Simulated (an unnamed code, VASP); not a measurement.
# AlAs in two plane-wave programs

Wanted: the spread between two codes on one cell, functional and k mesh. The cell is taken from a series of runs on this material, whose earlier steps may have relaxed, scaled, displaced or heated it; both programs get it as it stands.

Calculated with the unnamed code; plane waves, with VASP 6.6.1 beside it; PBEsol.

## Step 1: Set-up

The cell holds 2 atoms: 1 Al and 1 As. Cell: a = 4.107 Å, b = 4.107 Å, c = 24.700 Å, α = 90.0°, β = 90.0°, γ = 120.0°. Vacuum lies along c.

## Step 2: unnamed code: zone-centre phonons, PBEsol

The unnamed code runs on its PAW soft_1 files.

Second derivatives magnify differences that forces hide, and they need a tight electronic threshold.

input.yaml

```yaml
crystal:
  lattice:
    - [4.106946893, 0.0, 0.0]
    - [-2.0534734465, 3.5567203414, 0.0]
    - [0.0, 0.0, 24.7]
  atoms:
    - { symbol: Al, position: [0.3333333333, 0.6666666667, 0.4115775197] }
    - { symbol: As, position: [0.6666666667, 0.3333333333, 0.3981390795] }
  periodic: [true, true, false]
kpoints:
  mp_grid: { grid: [9, 9, 1] }
hamiltonian:
  xc: pbesol
  pseudopotentials: { kind: paw, paw: { folder: soft_1 }, xc_functional: pbe }
scf:
  occupations: { method: fixed }
output:
  eigenvalues: true
phonons:
  method: dfpt
```

The run is started by

```
$ dft run input.yaml --threads 4 --pin off --max-ram 16384MiB --backend cpu --events-out ev --progress --plain --runs-dir out
```

Numbers of over 12 decimals in the logs are rounded to 6 here.

Log:

```text
Engine: dft, aarch64-unknown-linux-gnu
Pseudopotentials: kind: paw
Pseudopotential: Al, paw, valence charge 3, recommended cutoff 420 eV (normal), soft_1/Al.paw
Pseudopotential: As, paw, valence charge 15, recommended cutoff 420 eV (normal), soft_1/As.paw
Functional definition: PBEsol
  exchange = pbesol_x
  correlation = pbesol_c
Crystal: 2 atoms, lattice volume = 360.799 Å³
Basis set: ecut = 420 eV, 6983 PW (Γ), exchange–correlation on 60×60×360 points (8 copies of the dense FFT grid, shifted against one another)
Bands: 13, of which v1, the nominal top of the filled ones, is band 9 counted from 1 (8 counted from 0)
Symmetry: 6 space group operations
k-points: 25 of 81 (irreducible under 2 space group operations, time reversal used)
Non-local potential: Al, projectors of the file, l = 0: 2, l = 1: 2, l = 2: 1
Non-local potential: As, projectors of the file, l = 0: 2, l = 1: 2, l = 2: 3, l = 3: 1
PAW form: soft (Blöchl's): semilocal exchange-correlation on the pseudo side does not see the compensation charge
PAW frozen core: Al, regenerated for the run's functional, and the local potential with it (the file was generated under x = pbe(κ = 0.804, μ = 0.219515), c = pbe(β = 0.066725))
PAW frozen core: As, regenerated for the run's functional, and the local potential with it (the file was generated under x = pbe(κ = 0.804, μ = 0.219515), c = pbe(β = 0.066725))
PAW one-centre angular grid: Al, 110 points (default); XC on 64 Gauss nodes
PAW one-centre angular grid: As, 590 points (default); XC on 64 Gauss nodes
Initial density: superposition of atomic densities (neutral atoms: chi_scale 0, normalization atom)
Initial wavefunctions: pseudopotential atomic-orbital guess
Functional: x = pbesol(κ = 0.804, μ = 0.123457), c = pbesol(β = 0.046)
SCF iter   1: F=—  HF=-5337.760938 eV  |F-HF|=—  |Δ(HF+E_count)|=         —  Δρ=1.53e-2  dr2=1.66e0  ethr=3.10e-3  ⟨swp⟩=6.2  Hψ=1974  notcnv=0  defer=46
preconditioner: auto → none  [insulator: Δε(μ)=1.655 eV  Ē_g=9.239 eV  n_scr=12 (ndim 8)  ℏωp=5.5 eV  f_vac=0.774  ε∞_Penn≈1.4]
SCF iter   2: F=—  HF=-5337.377712 eV  |F-HF|=—  |Δ(HF+E_count)|=   3.83e-1  Δρ=6.87e-3  dr2=4.68e-1  ethr=3.10e-3  ⟨swp⟩=4.3  Hψ=862  notcnv=0  defer=48
SCF iter   3: F=—  HF=-5337.314428 eV  |F-HF|=—  |Δ(HF+E_count)|=   6.33e-2  Δρ=4.01e-3  dr2=2.11e-1  ethr=2.60e-3  ⟨swp⟩=3.7  Hψ=708  notcnv=0  defer=49
SCF iter   4: F=—  HF=-5337.276869 eV  |F-HF|=—  |Δ(HF+E_count)|=   3.76e-2  Δρ=1.96e-3  dr2=2.56e-2  ethr=1.17e-3  ⟨swp⟩=2.7  Hψ=604  notcnv=0  defer=46
SCF iter   5: F=—  HF=-5337.270477 eV  |F-HF|=—  |Δ(HF+E_count)|=   6.39e-3  Δρ=5.60e-4  dr2=1.67e-3  ethr=1.42e-4  ⟨swp⟩=2.8  Hψ=551  notcnv=0  defer=50
SCF iter   6: F=—  HF=-5337.270210 eV  |F-HF|=—  |Δ(HF+E_count)|=   2.67e-4  Δρ=1.01e-4  dr2=4.51e-5  ethr=9.29e-6  ⟨swp⟩=3.1  Hψ=509  notcnv=0  defer=50
SCF iter   7: F=—  HF=-5337.270209 eV  |F-HF|=—  |Δ(HF+E_count)|=   8.67e-7  Δρ=2.06e-5  dr2=1.72e-6  ethr=2.50e-7  ⟨swp⟩=2.7  Hψ=463  notcnv=0  defer=50
SCF iter   8: F=—  HF=-5337.270211 eV  |F-HF|=—  |Δ(HF+E_count)|=   2.48e-6  Δρ=1.70e-6  dr2=1.82e-8  ethr=9.57e-9  ⟨swp⟩=3.5  Hψ=561  notcnv=0  defer=49
SCF iter   9: F=—  HF=-5337.270211 eV  |F-HF|=—  |Δ(HF+E_count)|=   6.45e-9  Δρ=3.07e-7  dr2=2.43e-10  ethr=1.01e-10  ⟨swp⟩=3.2  Hψ=653  notcnv=0  defer=49
SCF iter  10: F=-5337.270211 eV  HF=-5337.270211 eV  |F-HF|=3.82e-11  |Δ(HF+E_count)|=  9.33e-10  Δρ=4.29e-8  dr2=7.78e-12  ethr=1.00e-12  ⟨swp⟩=19.5  Hψ=3345  notcnv=0
SCF 1 converged in 10 iterations: F = -5337.270211 eV  dr2 = 7.78e-12
  greatest PAW one-centre occupation: 0.999 electrons in one spin orbital (limit 2), on the As atom at site 1 (counted from 0), in its partial waves of l = 2
DFPT response loops at Γ: preconditioner auto → none (the input reference at scf.mixing.eps_inf says where Resta's filter doesn't serve); β = 0.50; Broyden in place of MSR1
SCF converged after 10 iterations
Free energy (F): -5337.270211 eV
Harris-Foulkes:  -5337.270211 eV  (|F-HF|=3.82e-11)
Internal energy: -5337.270211 eV  (E = F + TS)
E sigma→0 (E₀):  -5337.270211 eV
Fermi energy:    -5.264284 eV
--- Per-component energies (eV) ---
  E_band       = -472.292563
  E_kinetic    = 117.815197
  E_local      = -13515.913061  (includes V_loc(G=0)·N_el)
  E_nonlocal   = -381.793373
  E_hartree    = 6762.460221
  E_xc         = -105.309751
  E_vxc        = -100.322721  (∫ρ·V_xc dr)
  E_paw        = -2427.991996  (= ΣΔE_a)
  E_vpaw       = -116.998985  (= ΣTr[D̂ρ^β])
  E_aug_tail   = -0.000008  (compensation charges beyond the density's cutoff)
  E_ewald      = 4212.476991
  E_core_change = 0.985569  (= ΣΔE_core)
  E_smearing   = -0.000000  (= −TS)
  E_closure    = 0.000000  (closes the sum)
  Σ components = -5337.270211   (vs F -5337.270211, Δ=0.00e0)
--- Band table (eV; the first three rows and the last of 25) ---
  k-point 0: bands = [... 5 lower, -16.1543, -7.1956, -6.0408, -6.0408, -3.9453, -1.3169, -0.7841, -0.7841]
  k-point 1: bands = [... 5 lower, -16.0614, -7.2478, -6.7973, -6.2023, -3.1816, -1.2361 (-1.2363°), -0.8445, -0.3673]
  k-point 2: bands = [... 5 lower, -15.8016, -8.4482, -6.6630, -6.5487, -2.7518, -1.3762 (-1.3762°), -0.2162, 0.1837]
  k-point 24: bands = [... 5 lower, -15.2703, -9.8272, -7.7832, -5.8842, -2.4082, -0.8296, -0.4257, 0.6498]
  ° read free of the cell's end (the report's vacuum.weakly_bound_levels)
--- Phonons (Γ-DFPT): 4 representative perturbations + reference, on 25 of 81 k-points (Σ response iterations 12) ---
  k mesh reduced under 2 symmetry operations, with k and −k counted as one. Each operation leaves every solved perturbation unchanged. A smaller set is not used because it would not reduce the number of displacements times k-points to solve
  ASR residual: 2.226e-5 → 0.000e0 eV/Å²; symmetrization residual: 1.361e-5 eV/Å²
  ASR residual per site (eV/Å²): 8.89e-6 2.23e-5
  Γ frequencies (cm⁻¹): 0.00 0.00 0.00 99.71 391.92 391.92
  non-analytic LO–TO correction: not included (Born effective charges unavailable; polar crystals: no LO–TO splitting at Γ)
```

Elapsed: 17 s, on 4 threads of Arm Neoverse V1, shared host; peak memory 0.96 GiB.

## Step 3: VASP: zone-centre phonons, PBEsol

The same cell, functional and mesh now go to VASP, with its own data sets.

Lines of VASP's logs that name or quote its potential files are left out.

INCAR

```
SYSTEM = AlAs
PREC = Accurate
ENCUT = 500
EDIFF = 1E-08
NELM = 120
ISMEAR = 0
SIGMA = 0.01
LREAL = .FALSE.
ALGO = Normal
GGA = PS
NBANDS = 10
LORBIT = 11
LWAVE = .FALSE.
LCHARG = .FALSE.
ISIF = 2
LDIPOL = .TRUE.
IDIPOL = 3
DIPOL = 0.5 0.5 0.405
LVHAR = .TRUE.
IBRION = 8
LASPH = .TRUE.
GGA_COMPAT = .FALSE.
EFERMI = MIDGAP
NELMDL = -8
KPAR = 2
```

POSCAR

```
AlAs
1.0
    4.1069468930      0.0000000000      0.0000000000
   -2.0534734465      3.5567203414      0.0000000000
    0.0000000000      0.0000000000     24.7000000000
Al As
1 1
Direct
    0.3333333333      0.6666666667      0.4115775197
    0.6666666667      0.3333333333      0.3981390795
```

KPOINTS

```
Automatic mesh
0
Gamma
9 9 1
0 0 0
```

Potentials, in the order of the species: Al and As (PBE family, release 64).

The run is started by

```
$ mpirun -np 2 vasp_std
```

Log:

```text
[banner, memory and clock lines left out]
running    2 mpi-ranks, on    1 nodes
 distrk:  each k-point on    1 cores,    2 groups
 distr:  one band on    1 cores,    1 groups

 POSCAR found type information on POSCAR AlAs
 POSCAR found :  2 types and       2 ions
|                                                                             |
|               ----> ADVICE to this user running VASP <----                  |
|                                                                             |
|     You enforced a specific xc type in the INCAR file but a different       |
|     [... a line on the potential file left out ...]
|     I HOPE YOU KNOW WHAT YOU ARE DOING!                                     |
|                                                                             |

 LDA part: xc-table for (Slater+PW92), standard interpolation
 POSCAR, INCAR and KPOINTS ok, starting setup
 FFT: planning ... GRIDC
 FFT: planning ... GRID_SOFT
 FFT: planning ... GRID
 WAVECAR not read
 entering main loop
       N       E                     dE             d eps       ncg     rms          rms(c)
DAV:   1     0.405793393252E+02    0.40579E+02   -0.20445E+03   240   0.459E+02
DAV:   2    -0.448766663312E+01   -0.45067E+02   -0.41626E+02   350   0.763E+01
DAV:   3    -0.922035567192E+01   -0.47327E+01   -0.47238E+01   294   0.315E+01
DAV:   4    -0.938115160816E+01   -0.16080E+00   -0.16076E+00   388   0.724E+00
DAV:   5    -0.938249860455E+01   -0.13470E-02   -0.13470E-02   368   0.567E-01
DAV:   6    -0.938250328307E+01   -0.46785E-05   -0.46785E-05   350   0.453E-02
DAV:   7    -0.938250341670E+01   -0.13363E-06   -0.13363E-06   362   0.686E-03
DAV:   8    -0.938250341921E+01   -0.25060E-08   -0.24667E-08   394   0.841E-04    0.343E+00
DAV:   9    -0.896289609146E+01    0.41961E+00   -0.10213E+00   292   0.330E+00    0.183E+00
DAV:  10    -0.889396865539E+01    0.68927E-01   -0.29965E-01   352   0.198E+00    0.731E-01
DAV:  11    -0.888605251127E+01    0.79161E-02   -0.28314E-02   350   0.744E-01    0.154E-01
DAV:  12    -0.888559980224E+01    0.45271E-03   -0.32001E-03   378   0.251E-01    0.856E-02
DAV:  13    -0.888542879646E+01    0.17101E-03   -0.50896E-04   332   0.101E-01    0.382E-02
DAV:  14    -0.888518024214E+01    0.24855E-03   -0.55023E-04   342   0.915E-02    0.248E-02
[...]
DAV:  21    -0.888669051520E+01   -0.29315E-04   -0.18419E-06   300   0.380E-03    0.636E-04
DAV:  22    -0.888669605805E+01   -0.55429E-05   -0.11379E-07   360   0.112E-03    0.210E-04
DAV:  23    -0.888669914349E+01   -0.30854E-05   -0.10791E-07   284   0.948E-04    0.291E-04
DAV:  24    -0.888669955942E+01   -0.41593E-06   -0.79126E-09   364   0.315E-04    0.827E-05
DAV:  25    -0.888669971864E+01   -0.15922E-06   -0.24070E-09   292   0.176E-04    0.418E-05
DAV:  26    -0.888669975005E+01   -0.31410E-07    0.52896E-11   360   0.553E-05    0.410E-05
DAV:  27    -0.888669976426E+01   -0.14203E-07   -0.42288E-12   286   0.505E-05    0.166E-05
DAV:  28    -0.888669976755E+01   -0.32894E-08    0.29049E-10   362   0.205E-05
   1 F= -.88866998E+01 E0= -.88866998E+01  d E =0.000000E+00
 Linear response reoptimize wavefunctions to high precision
DAV:   1    -0.888669977061E+01   -0.30598E-08    0.30646E-10   272   0.170E-05
DAV:   2    -0.888669977061E+01   -0.63665E-11    0.34530E-10   380   0.287E-06
 Linear response DOF=           4
 Linear response progress:
  Degree of freedom:   1/  4
       N       E                     dE             d eps       ncg     rms          rms(c)
RMM:   1    -0.734814529986E-02   -0.73481E-02    0.95580E-03  2013   0.571E-01
RMM:   2    -0.660174062553E-02    0.74640E-03   -0.65103E-04  1430   0.150E-01    0.551E-02
RMM:   3    -0.653861159695E-02    0.63129E-04   -0.52893E-05  1306   0.423E-02    0.327E-02
RMM:   4    -0.650998198658E-02    0.28630E-04   -0.27413E-05  1447   0.299E-02    0.429E-03
RMM:   5    -0.650094156934E-02    0.90404E-05   -0.12699E-06  1535   0.642E-03    0.158E-03
RMM:   6    -0.649579954208E-02    0.51420E-05   -0.19011E-07  1545   0.236E-03    0.676E-04
RMM:   7    -0.649367631854E-02    0.21232E-05   -0.26006E-08  1583   0.930E-04    0.189E-04
RMM:   8    -0.649341671562E-02    0.25960E-06   -0.72636E-09  1658   0.321E-04    0.538E-05
RMM:   9    -0.649335857592E-02    0.58140E-07   -0.13505E-08  1561   0.131E-04    0.107E-05
RMM:  10    -0.649333120124E-02    0.27375E-07   -0.23016E-08  1763   0.404E-05    0.623E-06
RMM:  11    -0.649331614860E-02    0.15053E-07   -0.18482E-08  1587   0.170E-05    0.116E-06
RMM:  12    -0.649331691501E-02   -0.76641E-09   -0.85115E-09  1767   0.781E-06    0.125E-06
 first order change of Fermi-energy  -0.14293E-03
 force on displaced ion       1 direction 1 : -11.361   0.000   0.000
 Linear response progress:
  Degree of freedom:   2/  4
       N       E                     dE             d eps       ncg     rms          rms(c)
RMM:   1    -0.961404562803E-02   -0.96140E-02   -0.15941E-03   537   0.346E-01
RMM:   2    -0.956757882915E-02    0.46467E-04   -0.17640E-04   439   0.789E-02    0.498E-02
RMM:   3    -0.922648669184E-02    0.34109E-03   -0.21837E-04   455   0.493E-02    0.299E-02
RMM:   4    -0.908124904245E-02    0.14524E-03   -0.85294E-05   464   0.316E-02    0.139E-02
RMM:   5    -0.906386447272E-02    0.17385E-04   -0.12209E-05   485   0.171E-02    0.397E-03
RMM:   6    -0.908410276339E-02   -0.20238E-04   -0.14677E-06   486   0.571E-03    0.206E-03
RMM:   7    -0.911162530332E-02   -0.27523E-04   -0.16469E-06   477   0.468E-03    0.101E-03
RMM:   8    -0.912703388047E-02   -0.15409E-04   -0.10988E-06   490   0.298E-03    0.552E-04
RMM:   9    -0.913160467185E-02   -0.45708E-05   -0.77319E-07   480   0.217E-03    0.285E-04
RMM:  10    -0.913200195022E-02   -0.39728E-06   -0.54192E-07   506   0.173E-03    0.156E-04
RMM:  11    -0.912947293180E-02    0.25290E-05   -0.24862E-07   501   0.108E-03    0.584E-05
RMM:  12    -0.912894679775E-02    0.52613E-06   -0.10887E-08   500   0.266E-04    0.375E-05
RMM:  13    -0.912845000667E-02    0.49679E-06   -0.14369E-08   502   0.287E-04    0.210E-05
RMM:  14    -0.912847530289E-02   -0.25296E-07   -0.69632E-10   501   0.556E-05    0.135E-05
RMM:  15    -0.912864330922E-02   -0.16801E-06   -0.79673E-10   493   0.819E-05    0.102E-05
RMM:  16    -0.912879014567E-02   -0.14684E-06    0.10758E-11   495   0.280E-05    0.564E-06
RMM:  17    -0.912903682417E-02   -0.24668E-06    0.20662E-10   502   0.298E-05    0.309E-06
RMM:  18    -0.912911914744E-02   -0.82323E-07    0.62884E-10   483   0.135E-05    0.218E-06
RMM:  19    -0.912919457339E-02   -0.75426E-07    0.73315E-10   474   0.115E-05    0.669E-07
RMM:  20    -0.912920617039E-02   -0.11597E-07    0.64750E-10   446   0.665E-06    0.366E-07
RMM:  21    -0.912921686998E-02   -0.10700E-07    0.95021E-10   430   0.611E-06    0.173E-07
RMM:  22    -0.912921696650E-02   -0.96515E-10    0.12652E-09   411   0.592E-06    0.864E-08
 first order change of Fermi-energy   0.54447E+00
 force on displaced ion       1 direction 3 :   0.000  -0.000   1.456
 Linear response progress:
  Degree of freedom:   3/  4
       N       E                     dE             d eps       ncg     rms          rms(c)
RMM:   1    -0.450943185744E-01   -0.45094E-01    0.10122E-01  1904   0.116E+00
RMM:   2    -0.455542061547E-01   -0.45989E-03   -0.14793E-03  1476   0.235E-01    0.940E-02
RMM:   3    -0.456857599768E-01   -0.13155E-03   -0.21856E-04  1337   0.697E-02    0.518E-02
RMM:   4    -0.460505644224E-01   -0.36480E-03   -0.15517E-04  1449   0.529E-02    0.753E-03
RMM:   5    -0.460415128940E-01    0.90515E-05   -0.60281E-06  1492   0.130E-02    0.293E-03
RMM:   6    -0.460345810474E-01    0.69318E-05   -0.15557E-07  1665   0.263E-03    0.166E-03
RMM:   7    -0.460360626275E-01   -0.14816E-05   -0.52724E-08  1485   0.126E-03    0.326E-04
RMM:   8    -0.460385792029E-01   -0.25166E-05   -0.17190E-08  1600   0.541E-04    0.735E-05
RMM:   9    -0.460386929924E-01   -0.11379E-06   -0.50346E-09  1572   0.238E-04    0.391E-05
RMM:  10    -0.460388728120E-01   -0.17982E-06   -0.64166E-09  1752   0.607E-05    0.105E-05
RMM:  11    -0.460389099755E-01   -0.37164E-07    0.19623E-09  1677   0.265E-05    0.481E-06
RMM:  12    -0.460388825133E-01    0.27462E-07    0.27437E-09  1702   0.169E-05    0.179E-06
RMM:  13    -0.460388817774E-01    0.73585E-09   -0.77527E-09  1623   0.138E-05    0.232E-07
 first order change of Fermi-energy   0.15357E-03
 force on displaced ion       2 direction 1 : -11.359   0.000   0.000
 Linear response progress:
  Degree of freedom:   4/  4
       N       E                     dE             d eps       ncg     rms          rms(c)
RMM:   1    -0.578934089734E-01   -0.57893E-01    0.35301E-02   570   0.903E-01
RMM:   2    -0.578553511969E-01    0.38058E-04   -0.56624E-04   444   0.146E-01    0.545E-02
RMM:   3    -0.575768277297E-01    0.27852E-03   -0.41990E-04   436   0.704E-02    0.259E-02
RMM:   4    -0.576318358864E-01   -0.55008E-04   -0.68569E-05   450   0.282E-02    0.147E-02
RMM:   5    -0.578018284028E-01   -0.16999E-03   -0.10470E-05   471   0.150E-02    0.371E-03
RMM:   6    -0.578733751092E-01   -0.71547E-04   -0.16181E-06   477   0.527E-03    0.238E-03
RMM:   7    -0.579418054155E-01   -0.68430E-04   -0.14864E-06   465   0.520E-03    0.103E-03
RMM:   8    -0.579642112418E-01   -0.22406E-04   -0.14322E-06   487   0.336E-03    0.586E-04
RMM:   9    -0.579671195233E-01   -0.29083E-05   -0.68138E-07   472   0.208E-03    0.327E-04
RMM:  10    -0.579653298144E-01    0.17897E-05   -0.46374E-07   500   0.162E-03    0.181E-04
RMM:  11    -0.579612144833E-01    0.41153E-05   -0.22673E-07   490   0.104E-03    0.105E-04
RMM:  12    -0.579602437513E-01    0.97073E-06   -0.24264E-08   501   0.370E-04    0.627E-05
RMM:  13    -0.579586177644E-01    0.16260E-05   -0.16738E-08   503   0.310E-04    0.335E-05
RMM:  14    -0.579584661136E-01    0.15165E-06   -0.21842E-09   495   0.804E-05    0.211E-05
RMM:  15    -0.579584948546E-01   -0.28741E-07   -0.15532E-09   492   0.611E-05    0.951E-06
RMM:  16    -0.579586586381E-01   -0.16378E-06   -0.24627E-09   488   0.325E-05    0.790E-06
RMM:  17    -0.579590165048E-01   -0.35787E-06   -0.44921E-09   494   0.324E-05    0.384E-06
RMM:  18    -0.579591597217E-01   -0.14322E-06   -0.97474E-09   478   0.166E-05    0.350E-06
RMM:  19    -0.579593760393E-01   -0.21632E-06   -0.19149E-08   481   0.166E-05    0.125E-06
RMM:  20    -0.579594163856E-01   -0.40346E-07   -0.10995E-08   450   0.135E-05    0.307E-07
RMM:  21    -0.579594235867E-01   -0.72011E-08   -0.12024E-08   418   0.128E-05    0.342E-07
 first order change of Fermi-energy  -0.32199E+00
 force on displaced ion       2 direction 3 :   0.000  -0.000  -4.295
 Linear response finished
```

## A fault in the set-up: the dipole correction in a response run

The input of VASP's phonon run in step 3 combines linear response (IBRION = 8) with the dipole correction (LDIPOL). VASP doesn't warn of that, but in this version the combination can spoil the modes that move atoms along the normal. The modes show it: a free slab can be moved in any direction at no cost, so three of them must be zero, yet only two lie within 10 cm⁻¹ of zero.

The rerun leaves the dipole correction out. Changes to INCAR:

```diff
-LDIPOL = .TRUE.
-IDIPOL = 3
-DIPOL = 0.5 0.5 0.405
-LVHAR = .TRUE.
```

Before and after:

| run | LDIPOL |
| --- | --- |
| first run | on |
| rerun | off |
| finite displacements | on |

The modes in cm⁻¹, with imaginary ones negative and each column sorted, so that a row need not be the same vibration throughout:

| no. | first run | rerun | finite displacements | unnamed code, unchanged |
| --- | --- | --- | --- | --- |
| 1 | -130.1 | -0.1 | -0.1 | 0.0 |
| 2 | 0.0 | 0.0 | 0.0 | 0.0 |
| 3 | 0.0 | 0.0 | 0.0 | 0.0 |
| 4 | 133.6 | 97.4 | 98.1 | 99.7 |
| 5 | 394.6 | 394.6 | 394.6 | 391.9 |
| 6 | 394.6 | 394.6 | 394.6 | 391.9 |

Finite displacements (IBRION = 6) are an independent check, and do work with the dipole correction. Row by row, the rerun and that check differ by at most 0.7 cm⁻¹. The first run was on 2 MPI ranks of AMD EPYC 9R45 (Zen 5), shared host. The new runs used another build of VASP 6.6.1, on 2 MPI ranks of AMD EPYC (Zen 4) in a virtual machine, shared host.

Row by row, the first run and the rerun differ most at no. 1 (-130.1 against -0.1 cm⁻¹) and no. 4 (133.6 against 97.4 cm⁻¹). Row by row, the rerun and the unnamed code differ by at most 2.7 cm⁻¹. These values supersede the first ones. Other numbers and conclusions above still rest on the first settings, and may be off too.

[end of part 1 of 2]

[Lines on the potential files, build, host, timing and source positions are cut from VASP's logs without a mark.]

[Logs are printed without paths, hosts, clocks, repeated set-up lines and the standing remarks that a program may print on its own settings, such as how far it seeks lower states.]

[Hosts, paths, dates, database ids (printed as entryN), source tags and the programs' standing remarks are cut or masked in the printed files.]

[VASP runs that did not converge can be left out without a line of their own.]
